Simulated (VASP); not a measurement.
Al2Si:

```
CELL_PARAMETERS angstrom
2.99430 0.00000 0.00000
0.00000 2.99430 0.00000
0.00000 0.00000 8.91879
ATOMIC_POSITIONS crystal
Al 0.00000 0.00000 0.82617
Al 0.00000 0.00000 0.17383
Al 0.00000 0.00000 0.50000
Al 0.50000 0.50000 0.00000
Si 0.50000 0.50000 0.33195
Si 0.50000 0.50000 0.66805
```

* Program: VASP 6.6.1
* Task: relaxation of cell and atoms
* Functional: PBE
* Potentials or basis: VASP PAW PBE potentials, release 64 (Al, Si)
* Cutoff: 600 eV
* k mesh: 6 × 6 × 2
* Occupations: gaussian, width 0.1 eV
* Spin: no spin polarisation

At the start: pressure 22.1 GPa; volume 13.33 Å³/atom.

Question: How do energy, volume and symmetry change on relaxing?

Answer: Over 14 steps the energy falls by 174.7 meV/atom and the volume is 16.15 Å³/atom (+21.2 %); space group P4/mmm (No. 123, to 0.05 Å).

Step by step:
| step | energy change (eV) | largest force (eV/Å) | pressure (GPa) | volume (Å³) |
| --- | --- | --- | --- | --- |
| 1 | 0.0000 | 0.2997 | 22.10 | 79.96 |
| 2 | -0.8571 | 0.4775 | -5.14 | 103.16 |
| 3 | -0.9718 | 0.3584 | -0.04 | 96.02 |
| 4 | -0.9719 | 0.3656 | -0.33 | 96.36 |
| 5 | -0.9986 | 0.3807 | -0.22 | 96.37 |
| 6 | -1.0026 | 0.3863 | -0.17 | 96.37 |
| 7 | -1.0033 | 0.3902 | -0.14 | 96.36 |
| 8 | -1.0224 | 0.2838 | 0.20 | 96.16 |
| 9 | -1.0400 | 0.1500 | 1.13 | 95.66 |
| 10 | -1.0407 | 0.1216 | 0.94 | 95.76 |
| 11 | -1.0449 | 0.0896 | -0.59 | 97.63 |
| 12 | -1.0458 | 0.0984 | -0.16 | 97.08 |
| 13 | -1.0472 | 0.0615 | -0.11 | 97.02 |
| 14 | -1.0482 | 0.0100 | -0.03 | 96.91 |

Final structure:
```yaml
crystal:
  lattice:
    - [3.14093, 0.00000, 0.00000]
    - [0.00000, 3.14093, 0.00000]
    - [0.00000, 0.00000, 9.82322]
  atoms:
    - { symbol: Al, position: [0.00000, 0.00000, 0.81258] }
    - { symbol: Al, position: [0.00000, 0.00000, 0.18742] }
    - { symbol: Al, position: [0.00000, 0.00000, 0.50000] }
    - { symbol: Al, position: [0.50000, 0.50000, 0.00000] }
    - { symbol: Si, position: [0.50000, 0.50000, 0.33741] }
    - { symbol: Si, position: [0.50000, 0.50000, 0.66259] }
```

Caveat: the volume moved by over 15 % at a fixed basis, so the end points are rough.

Timing: the PBE cell relaxation behind this (6 atoms in its input) took 88 s of wall time on one MPI rank of Intel Xeon Platinum 8559C (Emerald Rapids). Launch command: `mpirun -np 1 vasp_std > vasp.out`. The host was shared, so the time is rough.

A second look at the settings:

There is a warning in the output of the VASP run above:

```
Your highest band is occupied at some k-points! Unless you are
performing a calculation for an insulator or semiconductor, without
unoccupied bands, you have included TOO FEW BANDS!! Please increase
the parameter NBANDS in file INCAR to ensure that the highest band
is unoccupied at all k-points. It is always recommended to include
a few unoccupied bands to accelerate the convergence of
molecular-dynamics runs (even for insulators or semiconductors),
since the presence of unoccupied bands improves wavefunction
prediction and helps to suppress 'band-crossings'.
```

With 14 bands the highest one wasn't always empty. A run without an empty band can't tell whether further states should be occupied, and if they should, its results are off.

So the calculation was run again with this line in the INCAR, and nothing else changed:

```
NBANDS = 20
```

The warning no longer appears.

|  | first run | second run |
| --- | --- | --- |
| energy per atom, σ → 0 (eV) | -4.1312 | -4.1388 |
| relaxed volume per atom (Å³) | 16.15 | 16.16 |
| relaxed length of the first cell vector (Å) | 3.141 | 3.141 |
| relaxed length of the third cell vector (Å) | 9.823 | 9.827 |

With the change the energy per atom falls by 0.0076 eV. As far as this setting goes, the second run's values are the better ones. But the second run ends far from its input cell, whose plane waves it kept, so it should be relaxed again from there. The other settings and the input cell are as before, and weren't tested.

Both runs used VASP 6.6.1, the later one in a build with local bug fixes that don't change this comparison. The second took 100 s on one core of an Intel Xeon 6975P-C, on a shared host.
